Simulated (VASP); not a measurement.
# Te with and without spin-orbit coupling, part 2 of 4

What does spin-orbit coupling change in Te, and what does it cost? All runs use LDA. The start is a computed cell from the Materials Project.

VASP 6.6.1, plane waves and PAW; the level of theory is named at each step.

So far. Step 2 (Reference run): The pressure is -2.78 GPa and the largest force 0.081 eV/Å, so the cell is not at a minimum at these settings.

### Step 3. Bands along the symmetry lines (LDA)

Level of this step: LDA; plane waves and PAW (Te) (VASP).

Levels along the symmetry lines show where the bands peak and cross; KPOINTS_OPT computes them in the converged potential.

Input file INCAR:

```
SYSTEM = Te
PREC = Accurate
ENCUT = 400
EDIFF = 1E-06
NELM = 100
ISMEAR = -1
SIGMA = 0.05
LREAL = .FALSE.
ALGO = Normal
GGA = CA
NBANDS = 22
LORBIT = 11
LWAVE = .FALSE.
LCHARG = .FALSE.
KPAR = 4
```

Input file POSCAR:

```
Te
1.0
    3.8202894285     -2.1482026000      0.0000000000
    3.8202894285      2.1482026000      0.0000000000
   -0.0942908673      0.0000000000      5.9760906531
Te
3
Direct
    0.6905533900      0.6905533900      0.6611905100
    0.3094466100      0.3094466100      0.3388094900
    0.0000000000      0.0000000000      0.0000000000
```

Input file KPOINTS:

```
Automatic mesh
0
Gamma
7 7 5
0 0 0
```

Input file KPOINTS_OPT:

```
Line mode
16
Line-mode
Reciprocal
  0.00000000   0.00000000   0.00000000 GAMMA
  0.50000000   0.50000000  -1.00000000 Y

  0.50000000   0.50000000  -1.00000000 Y
  0.10634868   0.10634868  -1.47794325 F

  0.10634868   0.10634868  -1.47794325 F
  0.50000000   0.50000000  -0.50000000 L

  0.50000000   0.50000000  -0.50000000 L
  0.67252566   0.32747434  -0.50000000 I

  0.32747434  -0.32747434   0.50000000 I1
  0.00000000   0.00000000   0.50000000 Z

  0.00000000   0.00000000   0.50000000 Z
  0.89365132   0.89365132   0.47794325 F1

  0.50000000   0.50000000  -1.00000000 Y
  0.54490434   0.45509566  -1.00000000 X1

  0.45509566  -0.45509566   0.00000000 X
  0.00000000   0.00000000   0.00000000 GAMMA

  0.00000000   0.00000000   0.00000000 GAMMA
  0.50000000   0.00000000  -0.50000000 N

  0.50000000   0.00000000   0.00000000 M
  0.00000000   0.00000000   0.00000000 GAMMA
```

The projector-augmented-wave data sets are Te (LDA family, release 64).

Started as:

```sh
$ mpirun -np 4 vasp_std
```

The program printed:

```text
[banner, memory and clock lines left out]
running    4 mpi-ranks, on    1 nodes
 distrk:  each k-point on    1 cores,    4 groups
 distr:  one band on    1 cores,    1 groups

 POSCAR found type information on POSCAR Te
 POSCAR found :  1 types and       3 ions
 LDA part: xc-table for (Slater(with rela. corr.)+CA(PZ))
 , standard interpolation
 POSCAR, INCAR and KPOINTS ok, starting setup
 FFT: planning ... GRIDC
 FFT: planning ... GRID_SOFT
 FFT: planning ... GRID
 WAVECAR not read
 entering main loop
       N       E                     dE             d eps       ncg     rms          rms(c)
DAV:   1     0.517863019995E+02    0.51786E+02   -0.51973E+03  3168   0.518E+02
DAV:   2    -0.787800983266E+01   -0.59664E+02   -0.56989E+02  4204   0.101E+02
DAV:   3    -0.112652947503E+02   -0.33873E+01   -0.33512E+01  3952   0.238E+01
DAV:   4    -0.113206279406E+02   -0.55333E-01   -0.55322E-01  3884   0.370E+00
DAV:   5    -0.113218357167E+02   -0.12078E-02   -0.12078E-02  4064   0.509E-01    0.124E+01
DAV:   6    -0.112944096881E+02    0.27426E-01   -0.30763E-02  3684   0.774E-01    0.757E+00
DAV:   7    -0.112887980528E+02    0.56116E-02   -0.26232E-02  3684   0.702E-01    0.633E-01
DAV:   8    -0.112881652910E+02    0.63276E-03   -0.34094E-03  3732   0.276E-01    0.238E-01
DAV:   9    -0.112879732183E+02    0.19207E-03   -0.40363E-04  3880   0.915E-02    0.110E-01
DAV:  10    -0.112879534848E+02    0.19733E-04   -0.15354E-04  3716   0.481E-02    0.348E-02
DAV:  11    -0.112879485904E+02    0.48944E-05   -0.23037E-05  3642   0.214E-02    0.176E-02
DAV:  12    -0.112879486306E+02   -0.40226E-07   -0.14195E-06  3160   0.525E-03
   1 F= -.11287949E+02 E0= -.11284173E+02  d E =-.755177E-02
 Start KPOINTS_OPT (optional k-point list driver)
k-point batch [1-72\160]
       N       E                     dE             ncg
DAV:   1     0.555647001194E+04   -0.19840E+05     3168
DAV:   2     0.115120463192E+04   -0.44053E+04     4172
DAV:   3     0.891528929566E+03   -0.25968E+03     3946
DAV:   4     0.887245638972E+03   -0.42833E+01     4032
DAV:   5     0.887159934392E+03   -0.85705E-01     4024
DAV:   6     0.887156339700E+03   -0.35947E-02     4262
DAV:   7     0.887156266874E+03   -0.72826E-04     3756
DAV:   8     0.887156263472E+03   -0.34022E-05     2940
DAV:   9     0.887156263341E+03   -0.13060E-06     2604
[...]
k-point batch [145-160\160]
       N       E                     dE             ncg
DAV:   1     0.202131383992E+05   -0.24376E+04      704
DAV:   2     0.192234306294E+05   -0.98971E+03      942
DAV:   3     0.191599962637E+05   -0.63434E+02      858
DAV:   4     0.191589651607E+05   -0.10311E+01      894
DAV:   5     0.191589459221E+05   -0.19239E-01      892
DAV:   6     0.191589451553E+05   -0.76679E-03      920
DAV:   7     0.191589451329E+05   -0.22455E-04      866
DAV:   8     0.191589451319E+05   -0.97977E-06      688
```

It took 71 s on 4 MPI ranks of Intel Xeon Platinum 8259CL at 2.50GHz (Skylake/Cascade Lake), shared host; peak memory 1 GiB; 4.2 min of CPU time.

Parts of OUTCAR (step 3):

```text
The static configuration has the point symmetry C_2h.

 Found     72 irreducible k-points:

   k-points           NKPTS =     72   k-points in BZ     NKDIM =     72   number of bands    NBANDS=     22

   NELECT =      18.0000    total number of electrons

 E-fermi :   6.3200

 k-point     2 :       0.1429    0.0000    0.0000
  band No.  band energies     occupation
    ...
      5       2.9523      2.00000
      6       3.3606      2.00000
      7       5.0436      2.00000
      8       5.1743      2.00000
      9       6.0892      1.98041
     10       6.4908      0.06359
     11       7.0525      0.00000
     12       7.4793      0.00000
     13      10.4965      0.00000
     14      11.1714      0.00000
    ...

 k-point     6 :       0.2857    0.1429    0.0000
  band No.  band energies     occupation
    ...
      5       1.8808      2.00000
      6       3.5598      2.00000
      7       4.2687      2.00000
      8       5.3452      2.00000
      9       5.4611      2.00000
     10       7.1863      0.00000
     11       7.3059      0.00000
     12       7.8479      0.00000
     13      10.3440      0.00000
     14      10.4666      0.00000
    ...

  Total       -1.6687209     -1.5311554     -1.9132710      0.0000000      0.0000000     -0.0122902
  in kB      -27.2568464    -25.0098547    -31.2513215      0.0000000      0.0000000     -0.2007478
  external PRESSURE =     -27.8393408 kB  Pullay stress =       0.0000000 kB

 POSITION                                       TOTAL-FORCE (eV/Angst)
 -----------------------------------------------------------------------------------
      5.21388      0.00000      3.95133        -0.073734      0.000000      0.033908
      2.33240      0.00000      2.02476         0.073734      0.000000     -0.033908
      0.00000      0.00000      0.00000        -0.000000      0.000000      0.000000
 -----------------------------------------------------------------------------------
    total drift:                               -0.000000     -0.000000     -0.000000

  FREE ENERGIE OF THE ION-ELECTRON SYSTEM (eV)
  ---------------------------------------------------
  free  energy   TOTEN  =       -11.2879486306 eV

  energy  without entropy=      -11.2803968648  energy(sigma->0) =      -11.28417275

 total charge
# of ion       s       p       d       tot
------------------------------------------
    1        1.449   1.783   0.046   3.279
    2        1.449   1.783   0.046   3.279
    3        1.445   1.797   0.040   3.282
--------------------------------------------------
tot          4.343   5.363   0.133   9.839

[... 11 parts as in an earlier step ...]

[... 1 further part left out ...]
```

The k-mesh is coarse for a metal. Spin-orbit coupling is off here; with elements this heavy it splits and shifts levels by tenths of an eV or more. The path was typed for another setting of this lattice: F, F1, X, X1 and Y lie outside the first zone, so these labels don't mark the standard points and true extrema may be missed.

Numbers from this step:

```yaml
bands: 22
pressure: -2.784 GPa
metallic: yes
```

The electronic bands at the labelled points (eV, zero at the Fermi level; # counts the bands kept):

```
          point     #4     #5     #6     #7     #8     #9   #10   #11
              Γ  -2.27  -2.06  -1.65  -1.44   0.93   0.96  1.50  4.67
0.47 of the way  -3.04  -2.28  -1.87  -1.50   1.24   1.44  2.08  3.83
              Y  -4.10  -3.98  -0.36  -0.17   0.04   0.21  2.38  3.61
0.47 of the way  -3.61  -1.13  -1.01  -0.60   0.73   0.86  0.96  2.88
              F  -2.64  -2.29  -1.23  -1.03   0.35   0.49  1.33  3.98
0.53 of the way  -3.70  -2.72  -0.77  -0.60   0.55   0.74  2.61  2.98
              L  -3.27  -3.14  -2.57  -0.11   0.24   2.28  2.39  4.21
0.47 of the way  -4.26  -1.61  -1.41  -0.06   0.30   1.59  1.77  4.80
              I  -5.21  -0.46  -0.22   0.15   0.17   0.30  0.81  5.91
     jump to I1  -5.21  -0.46  -0.22   0.15   0.17   0.30  0.81  5.91
0.47 of the way  -3.75  -2.24  -1.91  -0.62   0.38   2.00  2.14  4.29
              Z  -2.63  -1.21  -0.81  -0.37  -0.22  -0.14  0.15  3.74
0.53 of the way  -3.27  -3.13  -2.57  -0.32   0.45   2.28  2.38  4.21
             F1  -2.64  -2.29  -1.23  -1.03   0.35   0.49  1.33  3.98
      jump to Y  -4.10  -3.98  -0.36  -0.17   0.04   0.21  2.38  3.61
0.47 of the way  -4.11  -3.97  -0.76  -0.39   0.22   0.64  2.45  3.60
             X1  -4.13  -3.93  -1.29  -0.96   0.76   1.20  2.68  3.56
      jump to X  -4.13  -3.93  -1.29  -0.96   0.76   1.20  2.68  3.56
0.47 of the way  -3.22  -3.07  -2.58  -2.35   2.07   2.30  2.49  4.15
              Γ  -2.27  -2.06  -1.65  -1.44   0.93   0.96  1.50  4.67
0.47 of the way  -3.24  -2.73  -1.86  -1.73   1.34   1.84  2.24  4.49
              N  -3.45  -2.77  -2.65  -0.25   0.23   1.94  2.61  4.26
      jump to M  -4.14  -3.83  -0.65  -0.63   0.20   0.32  2.35  3.52
0.53 of the way  -3.41  -1.38  -0.87  -0.75   0.47   0.82  1.33  3.44
              Γ  -2.27  -2.06  -1.65  -1.44   0.93   0.96  1.50  4.67
```

Force by atom:

| atom | x (eV/Å) | y (eV/Å) | z (eV/Å) | size |
| --- | --- | --- | --- | --- |
| Te1 | -0.0737 | 0.0000 | 0.0339 | 0.0812 |
| Te2 | 0.0737 | 0.0000 | -0.0339 | 0.0812 |
| Te3 | 0.0000 | 0.0000 | 0.0000 | 0.0000 |

There is no gap at this level.

### Step 4. Band structure (LDA + SOC)

This step: LDA, spin-orbit coupling; plane waves and PAW (Te) (VASP 6.6.1).

Levels along the symmetry lines show where the bands peak and cross; KPOINTS_OPT computes them in the converged potential. Spin-orbit coupling needs spinors and the noncollinear program, where each band holds one electron.

INCAR, as its differences from that of step 3:

```diff
@@ -10,3 +10,8 @@
 GGA = CA
-NBANDS = 22
+LNONCOLLINEAR = .TRUE.
+MAGMOM = 0 0 0 0 0 0 0 0 0
+NBANDS = 30
+GGA_COMPAT = .FALSE.
+LASPH = .TRUE.
+LSORBIT = .TRUE.
 LORBIT = 11
```

POSCAR is that of step 3.

KPOINTS is that of step 3.

KPOINTS_OPT is that of step 3.

Started as:

```sh
$ mpirun -np 4 vasp_ncl
```

The program printed:

```text
[... set-up lines as in an earlier step ...]
 entering main loop
       N       E                     dE             d eps       ncg     rms          rms(c)
DAV:   1     0.656058812375E+02    0.65606E+02   -0.54642E+03  4320   0.774E+02
DAV:   2    -0.624957456262E+01   -0.71855E+02   -0.68988E+02  5640   0.138E+02
DAV:   3    -0.115866272748E+02   -0.53371E+01   -0.52628E+01  5328   0.390E+01
DAV:   4    -0.116958009699E+02   -0.10917E+00   -0.10909E+00  5286   0.661E+00
DAV:   5    -0.116982938870E+02   -0.24929E-02   -0.24929E-02  5112   0.104E+00    0.127E+01
DAV:   6    -0.116748038533E+02    0.23490E-01   -0.33174E-02  4944   0.107E+00    0.784E+00
DAV:   7    -0.116698414060E+02    0.49624E-02   -0.19213E-02  4884   0.783E-01    0.341E+00
DAV:   8    -0.116701274385E+02   -0.28603E-03   -0.27919E-03  5070   0.287E-01    0.285E-01
DAV:   9    -0.116698927989E+02    0.23464E-03   -0.30220E-04  4824   0.109E-01    0.157E-01
DAV:  10    -0.116698270891E+02    0.65710E-04   -0.26797E-04  4930   0.886E-02    0.540E-02
DAV:  11    -0.116698298710E+02   -0.27819E-05   -0.35118E-05  4814   0.314E-02    0.221E-02
DAV:  12    -0.116698283316E+02    0.15394E-05   -0.21187E-06  4854   0.936E-03    0.920E-03
DAV:  13    -0.116698282569E+02    0.74692E-07   -0.80552E-07  2560   0.498E-03
   1 F= -.11669828E+02 E0= -.11666800E+02  d E =-.605742E-02  mag=     0.0000     0.0000    -0.0000
 Start KPOINTS_OPT (optional k-point list driver)
k-point batch [1-72\160]
       N       E                     dE             ncg
DAV:   1     0.648647029853E+04   -0.16748E+05     4320
DAV:   2     0.127633998402E+04   -0.52101E+04     5810
DAV:   3     0.883751856025E+03   -0.39259E+03     5252
DAV:   4     0.875713866896E+03   -0.80380E+01     5192
DAV:   5     0.875503794430E+03   -0.21007E+00     5158
DAV:   6     0.875493281445E+03   -0.10513E-01     5514
DAV:   7     0.875493098051E+03   -0.18339E-03     5130
DAV:   8     0.875493088923E+03   -0.91278E-05     3726
DAV:   9     0.875493088359E+03   -0.56369E-06     3250
[...]
k-point batch [145-160\160]
       N       E                     dE             ncg
DAV:   1     0.187522906512E+05   -0.13206E+04      960
DAV:   2     0.175786207911E+05   -0.11737E+04     1314
DAV:   3     0.174879526080E+05   -0.90668E+02     1178
DAV:   4     0.174861325770E+05   -0.18200E+01     1182
DAV:   5     0.174860898269E+05   -0.42750E-01     1136
DAV:   6     0.174860876276E+05   -0.21993E-02     1278
DAV:   7     0.174860875935E+05   -0.34044E-04     1132
DAV:   8     0.174860875919E+05   -0.15869E-05      794
DAV:   9     0.174860875918E+05   -0.14625E-06      736
```

Run time: 4.1 min. Hardware: 4 MPI ranks; peak memory 2.1 GiB; 15 min of CPU time.

Parts of OUTCAR (step 4):

```text
The static configuration has the point symmetry C_2h.

 Found     72 irreducible k-points:

   k-points           NKPTS =     72   k-points in BZ     NKDIM =     72   number of bands    NBANDS=     30

   NELECT =      18.0000    total number of electrons

 E-fermi :   6.2994

 k-point     1 :       0.0000    0.0000    0.0000
  band No.  band energies     occupation
    ...
     14       4.2963      1.00000
     15       4.7873      1.00000
     16       4.7873      1.00000
     17       4.9856      1.00000
     18       4.9856      1.00000
     19       6.6945      0.00037
     20       6.6945      0.00037
     21       7.6123      0.00000
     22       7.6123      0.00000
     23       8.0361      0.00000
    ...

 k-point     2 :       0.1429    0.0000    0.0000
  band No.  band energies     occupation
    ...
     14       4.9013      1.00000
     15       5.3413      1.00000
     16       5.3413      1.00000
     17       5.9704      0.99861
     18       5.9704      0.99861
     19       6.4490      0.04781
     20       6.4490      0.04781
     21       7.0830      0.00000
     22       7.0830      0.00000
     23       7.6575      0.00000
    ...

  Total       -1.5261258     -1.4215210     -1.5966043      0.0000000      0.0000000      0.0142751
  in kB      -24.9277025    -23.2190899    -26.0788965      0.0000000      0.0000000      0.2331688
  external PRESSURE =     -24.7418963 kB  Pullay stress =       0.0000000 kB

 POSITION                                       TOTAL-FORCE (eV/Angst)
 -----------------------------------------------------------------------------------
      5.21388      0.00000      3.95133        -0.095515      0.000000      0.048993
      2.33240      0.00000      2.02476         0.095515      0.000000     -0.048993
      0.00000      0.00000      0.00000         0.000000      0.000000      0.000000
 -----------------------------------------------------------------------------------
    total drift:                                0.000000     -0.000000      0.000000

  FREE ENERGIE OF THE ION-ELECTRON SYSTEM (eV)
  ---------------------------------------------------
  free  energy   TOTEN  =       -11.6698282569 eV

  energy  without entropy=      -11.6637708381  energy(sigma->0) =      -11.66679955

 Spin-Orbit-Coupling matrix elements
 Ion:    1  E_soc:     -0.2547718
 Ion:    2  E_soc:     -0.2547718
 Ion:    3  E_soc:     -0.2608784

 total charge
# of ion       s       p       d       tot
------------------------------------------
    1        1.448   1.788   0.046   3.282
    2        1.448   1.788   0.046   3.282
    3        1.444   1.801   0.040   3.284
--------------------------------------------------
tot          4.339   5.377   0.132   9.848

 magnetization (x)
# of ion       s       p       d       tot
------------------------------------------
    1        0.000   0.000   0.000   0.000
    2        0.000   0.000   0.000   0.000
    3        0.000   0.000   0.000   0.000
--------------------------------------------------
tot          0.000   0.000   0.000   0.000

 magnetization (y)
# of ion       s       p       d       tot
------------------------------------------
    1       -0.000  -0.000  -0.000  -0.000
    2       -0.000  -0.000  -0.000  -0.000
    3        0.000   0.000   0.000   0.000
--------------------------------------------------
tot         -0.000  -0.000  -0.000  -0.000

 magnetization (z)
# of ion       s       p       d       tot
------------------------------------------
    1        0.000   0.000   0.000   0.000
    2        0.000   0.000   0.000   0.000
    3        0.000   0.000   0.000   0.000
--------------------------------------------------
tot          0.000   0.000   0.000   0.000

[... 7 parts as in an earlier step ...]

[... 5 further parts left out ...]
```

LASPH is switched on together with spin-orbit coupling, so the change from the scalar run holds both. At this level the cell is under a tension of 2.5 GPa, so at these settings it is away from equilibrium.

This step gave:

| Property | Result |
| --- | --- |
| SCF cycles | 13 |
| bands | 30 |
| free energy (TOTEN) | -11.67 eV |
| energy at zero smearing | -11.67 eV |
| Fermi energy | 6.299 eV |
| pressure | -2.474 GPa |

On-site spin-orbit energy by atom:

```
atom  on-site spin-orbit energy (eV)
 Te1                          -0.255
 Te2                          -0.255
 Te3                          -0.261
```

The electronic bands at the labelled points (eV, zero at the Fermi level; # counts the bands kept):

```
          point    #11    #12    #13    #14    #15    #16   #17   #18
              Γ  -1.51  -1.51  -1.31  -1.31   0.40   0.40  1.31  1.31
0.47 of the way  -1.84  -1.84  -1.39  -1.39   1.01   1.01  1.71  1.71
              Y  -0.45  -0.45  -0.33  -0.33   0.25   0.25  0.35  0.35
0.47 of the way  -0.80  -0.80  -0.44  -0.44   0.54   0.54  0.93  0.93
              F  -1.40  -1.40  -0.86  -0.86   0.18   0.18  0.74  0.74
0.53 of the way  -0.93  -0.93  -0.39  -0.39   0.39   0.39  0.97  0.97
              L  -2.51  -2.51  -0.05  -0.05   0.29   0.29  1.96  1.96
0.47 of the way  -1.40  -1.40   0.01   0.01   0.36   0.36  1.34  1.34
              I  -0.28  -0.28   0.10   0.10   0.29   0.29  0.45  0.45
     jump to I1  -0.28  -0.28   0.10   0.10   0.29   0.29  0.45  0.45
0.47 of the way  -1.75  -1.75  -0.63  -0.63   0.36   0.36  2.06  2.06
              Z  -1.01  -1.01  -0.26  -0.26  -0.25  -0.25  0.11  0.11
0.53 of the way  -2.50  -2.50  -0.26  -0.26   0.50   0.50  1.96  1.96
             F1  -1.40  -1.40  -0.86  -0.86   0.18   0.18  0.74  0.74
      jump to Y  -0.45  -0.45  -0.33  -0.33   0.25   0.25  0.35  0.35
0.47 of the way  -0.78  -0.78  -0.46  -0.46   0.35   0.35  0.72  0.72
             X1  -1.29  -1.29  -0.97  -0.97   0.83   0.83  1.25  1.25
      jump to X  -1.29  -1.29  -0.97  -0.97   0.83   0.83  1.25  1.25
0.47 of the way  -2.62  -2.62  -2.24  -2.24   2.10   2.10  2.34  2.34
              Γ  -1.51  -1.51  -1.31  -1.31   0.40   0.40  1.31  1.31
0.47 of the way  -1.93  -1.93  -1.55  -1.55   1.20   1.20  2.03  2.03
              N  -2.59  -2.59  -0.20  -0.20   0.28   0.28  1.79  1.79
      jump to M  -0.69  -0.69  -0.68  -0.68   0.30   0.30  0.42  0.42
0.53 of the way  -1.01  -1.01  -0.56  -0.56   0.44   0.44  0.98  0.98
              Γ  -1.51  -1.51  -1.31  -1.31   0.40   0.40  1.31  1.31
```

Force by atom:

| atom | x (eV/Å) | y (eV/Å) | z (eV/Å) | size |
| --- | --- | --- | --- | --- |
| Te1 | -0.096 | 0.000 | 0.049 | 0.107 |
| Te2 | 0.096 | 0.000 | -0.049 | 0.107 |
| Te3 | 0.000 | 0.000 | 0.000 | 0.000 |

There is no gap at this level. Without the coupling there was no gap either. The run took 3.5 times the core time, with 30 spinor bands against 22.

(Continued in part 3 of 4.)

[Lines on the potential files, build, host, timing and source positions are cut from VASP's logs without a mark.]

[Logs are printed without paths, hosts, clocks, repeated set-up lines and the standing remarks that a program may print on its own settings, such as how far it seeks lower states.]

[Hosts, paths, dates, database ids (printed as entryN), source tags and the programs' standing remarks are cut or masked in the printed files.]

[In band tables of VASP the shares of atoms and orbitals are scaled to a sum of 1 inside the atoms' spheres.]
